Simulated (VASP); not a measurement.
# Na (Im-3m) in VASP: a series of runs

Runs on Na. Level: r2SCAN. Tasks: relaxation of cell and atoms.

Everything below comes from runs of VASP 6.6.1. Logs are shortened: lines on timing, memory, paths and dates and some standing lists are left out, and cuts for length are marked.

## (1) The cell of the first run

The structure is cubic, space group Im-3m (No. 229). Conventional cell: a = 4.280 Å, b = 4.280 Å, c = 4.280 Å, α = 90.00°, β = 90.00°, γ = 90.00°. Within 4.9 Å of Na (site symmetry m-3m) lie 14 Na at 3.71 to 4.28 Å.

## (2) Relaxation of cell and atoms, r2SCAN

File POSCAR:

```
Na
1.0
    4.2800000000      0.0000000000      0.0000000000
    0.0000000000      4.2800000000      0.0000000000
    0.0000000000      0.0000000000      4.2800000000
Na
2
Direct
    0.0000000000      0.0000000000      0.0000000000
    0.5000000000      0.5000000000      0.5000000000
```

File INCAR.step1:

```
PREC = Accurate ; ENCUT = 660
ISMEAR = -1 ; SIGMA = 0.05
LREAL = F ; LASPH = T
NELM = 120 ; GGA = PE
ALGO = Normal ; EDIFF = 1E-5
LWAVE = T ; LCHARG = F
GGA_COMPAT = F ; IBRION = 2
ISIF = 3 ; EDIFFG = -0.005
NELMIN = 4 ; NSW = 100
```

File INCAR.step2:

```
PREC = Accurate ; ENCUT = 660
EDIFF = 1E-7 ; ISMEAR = -1
SIGMA = 0.05 ; LREAL = F
LASPH = T ; NELM = 120
ALGO = Normal ; ISIF = 3
LWAVE = F ; LCHARG = F
METAGGA = R2SCAN ; LMIXTAU = T
IBRION = 2 ; NSW = 80
EDIFFG = -0.01 ; ISTART = 1
GGA_COMPAT = F ; NELMIN = 4
```

File KPOINTS:

```
regular mesh
0
Gamma
  5 5 5
```

Potentials or basis: VASP PAW PBE potentials, release 64 (Na_sv).

The run is started by

```sh
> cat potpaw_PBE.64/Na_sv/POTCAR > POTCAR
> cp INCAR.step1 INCAR
> mpirun -np 1 vasp_std > vasp.out
> cp INCAR.step2 INCAR
> mpirun -np 1 vasp_std > vasp.out
```

OUTCAR:

```text
PREC = Accurate
   ENCUT = 660
   EDIFF = 1E-7
   ISMEAR = -1
   LREAL = F
   LASPH = T
   NELM = 120
   ISIF = 3
   METAGGA = R2SCAN
   IBRION = 2
   NSW = 80
   EDIFFG = -0.01
   ISTART = 1
   NELMIN = 4

 ion  position               nearest neighbor table
   1  0.000  0.000  0.000-
   2  0.500  0.500  0.500-

  LATTYP: Found a simple cubic cell.
 ALAT       =     4.2800000000

  Lattice vectors:

 A1 = (   4.2800000000,   0.0000000000,   0.0000000000)
 A2 = (   0.0000000000,   4.2800000000,   0.0000000000)
 A3 = (   0.0000000000,   0.0000000000,   4.2800000000)

Analysis of symmetry for initial positions (statically):
=====================================================================
 Subroutine PRICEL returns following result:

  LATTYP: Found a body centered cubic cell.
 ALAT       =     4.2800000000

  Lattice vectors:

 A1 = (   2.1400000000,   2.1400000000,  -2.1400000000)
 A2 = (  -2.1400000000,   2.1400000000,   2.1400000000)
 A3 = (   2.1400000000,  -2.1400000000,   2.1400000000)

   2 primitive cells build up your supercell.

 Routine SETGRP: Setting up the symmetry group for a
 simple cubic supercell.

 Subroutine GETGRP returns: Found 48 space group operations
 (whereof 48 operations were pure point group operations)
 out of a pool of 48 trial point group operations.

The static configuration has the point symmetry O_h .

Analysis of symmetry for dynamics (positions and initial velocities):
=====================================================================
 Subroutine PRICEL returns following result:

  LATTYP: Found a body centered cubic cell.
 ALAT       =     4.2800000000

  Lattice vectors:

 A1 = (   2.1400000000,   2.1400000000,  -2.1400000000)
 A2 = (  -2.1400000000,   2.1400000000,   2.1400000000)
 A3 = (   2.1400000000,  -2.1400000000,   2.1400000000)

   2 primitive cells build up your supercell.

 Routine SETGRP: Setting up the symmetry group for a
 simple cubic supercell.

 Subroutine GETGRP returns: Found 48 space group operations
 (whereof 48 operations were pure point group operations)
 out of a pool of 48 trial point group operations.

The dynamic configuration has the point symmetry O_h .

 Subroutine INISYM returns: Found 48 space group operations
 (whereof 48 operations are pure point group operations),
 and found     2 'primitive' translations

----------------------------------------------------------------------------------------

                                     Primitive cell

  volume of cell :      39.2014

  direct lattice vectors                    reciprocal lattice vectors
     2.140000000  2.140000000 -2.140000000     0.233644860  0.233644860  0.000000000
    -2.140000000  2.140000000  2.140000000    -0.000000000  0.233644860  0.233644860
     2.140000000 -2.140000000  2.140000000     0.233644860  0.000000000  0.233644860

  length of vectors
     3.706588728  3.706588728  3.706588728     0.330423730  0.330423730  0.330423730

  position of ions in fractional coordinates (direct lattice)
     0.000000000  0.000000000  0.000000000

  ion indices of the primitive-cell ions
   primitive index   ion index
                 1           1

----------------------------------------------------------------------------------------

 KPOINTS: regular mesh

Automatic generation of k-mesh.
 Grid dimensions read from file:
 generate k-points for:    5    5    5

 Generating k-lattice:

  Cartesian coordinates                     Fractional coordinates (reciprocal lattice)
     0.046728972  0.000000000  0.000000000     0.200000000  0.000000000  0.000000000
     0.000000000  0.046728972  0.000000000     0.000000000  0.200000000  0.000000000
     0.000000000  0.000000000  0.046728972     0.000000000  0.000000000  0.200000000

  Length of vectors
     0.046728972  0.046728972  0.046728972

  Shift w.r.t. Gamma in fractional coordinates (k-lattice)
     0.000000000  0.000000000  0.000000000

 Subroutine IBZKPT returns following result:
 ===========================================

 Found     10 irreducible k-points:

 Following reciprocal coordinates:
            Coordinates               Weight
  0.000000  0.000000  0.000000      1.000000
  0.200000  0.000000  0.000000      6.000000
  0.400000  0.000000  0.000000      6.000000
  0.200000  0.200000  0.000000     12.000000
  0.400000  0.200000  0.000000     24.000000
  0.400000  0.400000  0.000000     12.000000
  0.200000  0.200000  0.200000      8.000000
  0.400000  0.200000  0.200000     24.000000
  0.400000  0.400000  0.200000     24.000000
  0.400000  0.400000  0.400000      8.000000
   k-points           NKPTS =     10   k-points in BZ     NKDIM =     10   number of bands    NBANDS=     13
   number of dos      NEDOS =    301   number of ions     NIONS =      2
   total plane-waves  NPLWV =  46656
   dimension x,y,z NGX =    36 NGY =   36 NGZ =   36
   dimension x,y,z NGXF=    72 NGYF=   72 NGZF=   72
   ions per type =               2
   NGX,Y,Z   is equivalent  to a cutoff of  13.98, 13.98, 13.98 a.u.
   NGXF,Y,Z  is equivalent  to a cutoff of  27.97, 27.97, 27.97 a.u.
 SYSTEM =  unknown system
   PREC   = accura    normal or accurate (medium, high low for compatibility)
   ISTART =      1    job   : 0-new  1-cont  2-samecut
   ICHARG =      0    charge: 1-file 2-atom 10-const
   ISPIN  =      1    spin polarized calculation?
   LNONCOLLINEAR =      F non collinear calculations
   LSORBIT =      F    spin-orbit coupling
   LASPH  =      T    aspherical Exc in radial PAW
   ENCUT  =  660.0 eV  48.51 Ry    6.96 a.u.   8.97  8.97  8.97*2*pi/ulx,y,z
   NELM   =    120;   NELMIN=  4; NELMDL=  0     # of ELM steps
   EDIFF  = 0.1E-06   stopping-criterion for ELM
   LREAL  =      F    real-space projection
   EDIFFG = -.1E-01   stopping-criterion for IOM
   NSW    =     80    number of steps for IOM
   IBRION =      2    ionic relax: 0-MD 1-quasi-New 2-CG
   NFREE  =      1    steps in history (QN), initial steepest desc. (CG)
   ISIF   =      3    stress and relaxation
   ISYM   =      2    0-nonsym 1-usesym 2-fastsym
   POTIM  = 0.5000    time-step for ionic-motion
   TEBEG  =    0.0;   TEEND  =   0.0 temperature during run
   PSTRESS=    0.0 pullay stress
   NELECT =      18.0000    total number of electrons
   NUPDOWN=      -1.0000    fix difference up-down
   EMIN   =  10.00;   EMAX   =-10.00  energy-range for DOS
   EFERMI =   0.00;   METHOD = LEGACY
   ISMEAR =    -1;   SIGMA  =   0.05  broadening in eV -4-tet -1-fermi 0-gaus
   EFERMI_NEDOS =   21; number of points for ismear=-14 and -15
   IALGO  =     38    algorithm
   IMIX   =      4    mixing-type and parameters
     AMIX     =   0.40;   BMIX     =  1.00
     AMIX_MAG =   1.60;   BMIX_MAG =  1.00
  volume/ion in A,a.u.               =      39.20       264.54
  Fermi-wavevector in a.u.,A,eV,Ry     =   1.002433  1.894323 13.672105  1.004871
  Thomas-Fermi vector in A             =   2.134920
   LORBIT       =      0    0 simple, 1 ext, 2 COOP (PROOUT), +10 PAW based schemes
   METAGGA = R2SCAN    functional components
   LHFCALC =     F    Hartree Fock is set to
   AEXX    =    0.0000 exact exchange contribution
   IVDW    =     0    specifies the selected vdW correction
   LEPSILON=     F    determine dielectric tensor
   LRPA    =     F    only Hartree local field effects (RPA)
 conjugate gradient relaxation of ions
 non-spin polarized calculation
  energy-cutoff  :      660.00
  volume of cell :       78.40
 maximum number of plane-waves:      3037
 NGX is ok and might be reduce to    36
   NGX = 17   NGY = 17   NGZ = 17

--------------------------------------- Ionic step        1  -------------------------------------------

 number of electron      18.0000046 magnetization

 Free energy of the ion-electron system (eV)
  ---------------------------------------------------
  ext. energy  EPLUGINS =         0.00000000
  ---------------------------------------------------
  free energy    TOTEN  =        -7.08025502 eV

  energy without entropy =       -7.07285093  energy(sigma->0) =       -7.07655298

------------------------ aborting loop because EDIFF is reached ----------------------------------------

  FORCE on cell =-STRESS in cart. coord.  units (eV):
  Direction    XX          YY          ZZ          XY          YZ          ZX
  --------------------------------------------------------------------------------------
  -------------------------------------------------------------------------------------
  Total       -1.3502855     -1.3502855     -1.3502855     -0.0000000      0.0000000     -0.0000000
  in kB      -27.5933787    -27.5933787    -27.5933787     -0.0000000      0.0000000     -0.0000000
  external PRESSURE =     -27.5933787 kB  Pullay stress =       0.0000000 kB
[... 57 lines left out ...]
  energy  without entropy=       -7.1421998126  energy(sigma->0) =       -7.14565146

--------------------------------------- Ionic step        3  -------------------------------------------

 number of electron      17.9999952 magnetization

 Free energy of the ion-electron system (eV)
  ---------------------------------------------------
  ext. energy  EPLUGINS =         0.00000000
  ---------------------------------------------------
  free energy    TOTEN  =        -7.15015686 eV

  energy without entropy =       -7.14331921  energy(sigma->0) =       -7.14673804

 E-fermi :   0.8410     XC(G=0):  -6.9172

 val. band max:        0.5967166573   @ k =   0.4000   0.0000   0.0000
 cond. band min:       0.9558295516   @ k =   0.4000   0.2000   0.0000
 fundamental gap:      0.3591128943
 Fermi energy:         0.8410277300

 k-point     1 :       0.0000    0.0000    0.0000
  band No.  band energies     occupation
      1     -54.7376      2.00000
      2     -54.7329      2.00000
      3     -25.1684      2.00000
      4     -25.1684      2.00000
      5     -25.1684      2.00000
      6     -25.1381      2.00000
      7     -25.1381      2.00000
      8     -25.1381      2.00000
      9      -2.8167      2.00000
     10       5.6617      0.00000
     11       5.6617      0.00000
     12       6.3266      0.00000
     13       6.3266      0.00000
[... 171 lines left out ...]
  FREE ENERGIE OF THE ION-ELECTRON SYSTEM (eV)
  ---------------------------------------------------
  free  energy   TOTEN  =        -7.1501568591 eV

  energy  without entropy=       -7.1433192131  energy(sigma->0) =       -7.14673804

 reached required accuracy - stopping structural energy minimisation
```

It took 3.2 min on 1 thread of Intel Xeon Platinum 8259CL at 2.50GHz (Skylake/Cascade Lake), shared host; peak memory 0.21 GiB.

These settings weren't tested for convergence.

What came out:

- Free energy: -7.1502 eV
- Relaxed volume: 34.97 Å³/atom
- Relaxed cell: a = 4.120 Å, b = 4.120 Å, c = 4.120 Å, α = 90.00°, β = 90.00°, γ = 90.00°
- Space group after relaxing (to 0.1 Å): Im-3m (No. 229)
- Energy gained by relaxing: 35.0 meV/atom
- Ionic steps: 3
- Band gap on the k mesh: zero (bands 9 and 10 overlap by 1.06 eV)

Caveat: the cutoff is under 1.25 times the usual one of these potentials, so pressure, stress and relaxed cells hold a basis-set (Pulay) error; the PAW data sets were made with another functional, which shifts forces and pressure a little.

## (3) Relaxation of cell and atoms, r2SCAN

POSCAR is that of step 2.

Edit INCAR.step1 of step 2 so:

```diff
@@ -1,2 +1,2 @@
-PREC = Accurate ; ENCUT = 660
+PREC = Accurate ; ENCUT = 970
 ISMEAR = -1 ; SIGMA = 0.05
```

Edit INCAR.step2 of step 2 so:

```diff
@@ -1,2 +1,2 @@
-PREC = Accurate ; ENCUT = 660
+PREC = Accurate ; ENCUT = 970
 EDIFF = 1E-7 ; ISMEAR = -1
```

KPOINTS is that of step 2.

Potentials or basis: VASP PAW PBE potentials, release 64 (Na_sv).

The run is started by

```sh
> cat potpaw_PBE.64/Na_sv/POTCAR > POTCAR
> cp INCAR.step1 INCAR
> mpirun -np 1 vasp_std > vasp.out
> cp INCAR.step2 INCAR
> mpirun -np 1 vasp_std > vasp.out
```

Run time: 10 min. Hardware: 1 thread of Intel Xeon Platinum 8259CL at 2.50GHz (Skylake/Cascade Lake), shared host; peak memory 0.35 GiB.

It converged, with:

* Free energy: -7.1036 eV
* Relaxed volume: 36.07 Å³/atom
* Relaxed cell: a = 4.163 Å, b = 4.163 Å, c = 4.163 Å, α = 90.00°, β = 90.00°, γ = 90.00°
* Space group after relaxing (to 0.1 Å): Im-3m (No. 229)
* Energy gained by relaxing: 6.8 meV/atom
* Ionic steps: 4
* Pressure after relaxing: 0.0 GPa
* Band gap on the k mesh: zero (bands 9 and 10 overlap by 1.05 eV)

The path:
```
step  energy change (eV)  largest force (eV/Å)  pressure (GPa)  volume (Å³)
   1              0.0000                0.0000           -0.64        78.40
   2             -0.0063                0.0000           -0.49        76.63
   3             -0.0131                0.0000           -0.12        73.16
   4             -0.0135                0.0000            0.01        72.14
```

Final structure:
```cif
data_structure
_symmetry_space_group_name_H-M 'P 1'
_symmetry_Int_Tables_number 1
_cell_length_a 4.1628
_cell_length_b 4.1628
_cell_length_c 4.1628
_cell_angle_alpha 90.000
_cell_angle_beta 90.000
_cell_angle_gamma 90.000
_cell_volume 72.14
loop_
_atom_site_label
_atom_site_type_symbol
_atom_site_fract_x
_atom_site_fract_y
_atom_site_fract_z
_atom_site_occupancy
Na1 Na 0.00000 0.00000 0.00000 1
Na2 Na 0.50000 0.50000 0.50000 1
```

Levels at points of the mesh, in eV from the Fermi level:
| k point | band 7 | band 8 | band 9 | band 10 | band 11 | band 12 |
| --- | --- | --- | --- | --- | --- | --- |
| (0.00, 0.00, 0.00) | -25.98 | -25.98 | -3.60 | 4.79 | 4.79 | 5.38 |

Caveat: the PAW data sets were made with another functional, which shifts forces and pressure a little.

The «fundamental gap» in VASP's log is the distance between the sampled levels on either side of the Fermi energy, which even a metal has on a finite mesh.

Checking the settings:

There is a fault in the input of one of the VASP runs behind these results (Na, r2SCAN, 5×5×5 mesh, Na_sv). ENCUT = 660 eV leaves little margin over the default cutoff (ENMAX) of the Na_sv potential. An incomplete basis shows most in the stress, where it acts as a false pressure (Pulay stress), and so also in a relaxed cell. The usual choice for stresses is about 1.3 times the largest ENMAX.

So the calculation was run again with this line in the INCAR, all else as before:

```
ENCUT = 840
```

|  | first run | second run |
| --- | --- | --- |
| relaxed volume per atom (Å³) | 34.97 | 36.43 |
| relaxed length of the first cell vector (Å) | 4.120 | 4.177 |

With the change the relaxed volume per atom grows by 1.46 Å³ (4.2 %). As far as this setting goes, the second run's values are the better ones. The other settings and the input cell are as before, and weren't tested.

Both runs used VASP 6.6.1, the later one in a build with local bug fixes that don't change this comparison. The second took 165 s on one core of an Intel Xeon 6975P-C, on a shared host.
